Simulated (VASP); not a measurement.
Input of a VASP 6.6.1 run:

Contents of INCAR:

```
SYSTEM = HfIn2Se5
PREC = Normal
ENCUT = 520
EDIFF = 1E-5
ISMEAR = 0
SIGMA = 0.05
LREAL = Auto
LASPH = .TRUE.
NELM = 80
ALGO = Fast
ISIF = 2
LWAVE = .FALSE.
LCHARG = .FALSE.
GGA = PE
```

Contents of KPOINTS:

```
Automatic mesh
0
G
  5 5 1
  0 0 0
```

The input POSCAR:

```
HfIn2Se5
1.0
    3.9654010000      0.0000000000      0.0000000000
   -1.9827010000      3.4341380000      0.0000000000
    0.0000000000      0.0000000000     17.6374300000
Hf In Se
1 2 5
Direct
    0.0000000000      0.0000000000      0.0000810000
    0.6666670000      0.3333330000      0.6219470000
    0.3333330000      0.6666670000      0.3803090000
    0.0000000000      0.0000000000      0.6965050000
    0.6666670000      0.3333330000      0.4775420000
    0.0000000000      0.0000000000      0.3016080000
    0.3333330000      0.6666670000      0.0835650000
    0.6666670000      0.3333330000      0.9154760000
```

Potentials or basis: VASP PAW PBE potentials, release 64 (Hf_pv, In_d, Se).

Run with:

```console
$ cat potpaw_PBE.64/Hf_pv/POTCAR potpaw_PBE.64/In_d/POTCAR potpaw_PBE.64/Se/POTCAR > POTCAR
$ mpirun -np 1 vasp_std > vasp.out
```

(1) Predict the largest force.

(2) Predict the band gap on the k mesh.

(3) Predict the pressure.

## Answers

(1) 0.029 eV/Å.

(2) 0.79 eV, indirect (least direct gap 0.92 eV).

(3) 0.1 GPa.

Caveat: spin-orbit coupling is left out, which moves the levels of the heavy elements; an odd mesh through Γ misses points on the zone boundary, where band edges often lie; this functional lacks dispersion, which binds the layers, so the pressure and a relaxed spacing across them are unreliable.

Cost: the PBE single point behind this (8 atoms in its input) took 75 s on one MPI rank of AMD EPYC 7R43 (Zen 3). The host was shared with other jobs.

A second look at the settings:

The output of the VASP run above holds a warning:

```
You have a (more or less) 'small supercell' and for smaller cells
it is recommended to use the reciprocal-space projection scheme!
The real-space optimization is not efficient for small cells and it
is also less accurate ...
Therefore, set LREAL=.FALSE. in the INCAR file.
```

LREAL = Auto evaluates the projectors on a real-space grid. That approximation is meant to save time in large cells, and LREAL = .FALSE. avoids its error.

The run was repeated with this line in the INCAR, all else as before:

```
LREAL = .FALSE.
```

The warning no longer appears.

|  | first run | second run |
| --- | --- | --- |
| gap on the k mesh (eV) | 0.79 | 0.79 |
| largest force on an atom (eV/Å) | 0.029 | 0.019 |

Here the changes are small in absolute terms, which could only be known by checking.

Both runs used VASP 6.6.1, the later one in a build with local bug fixes. The second took 48 s on one core of an Intel Xeon 6975P-C, on a shared host.
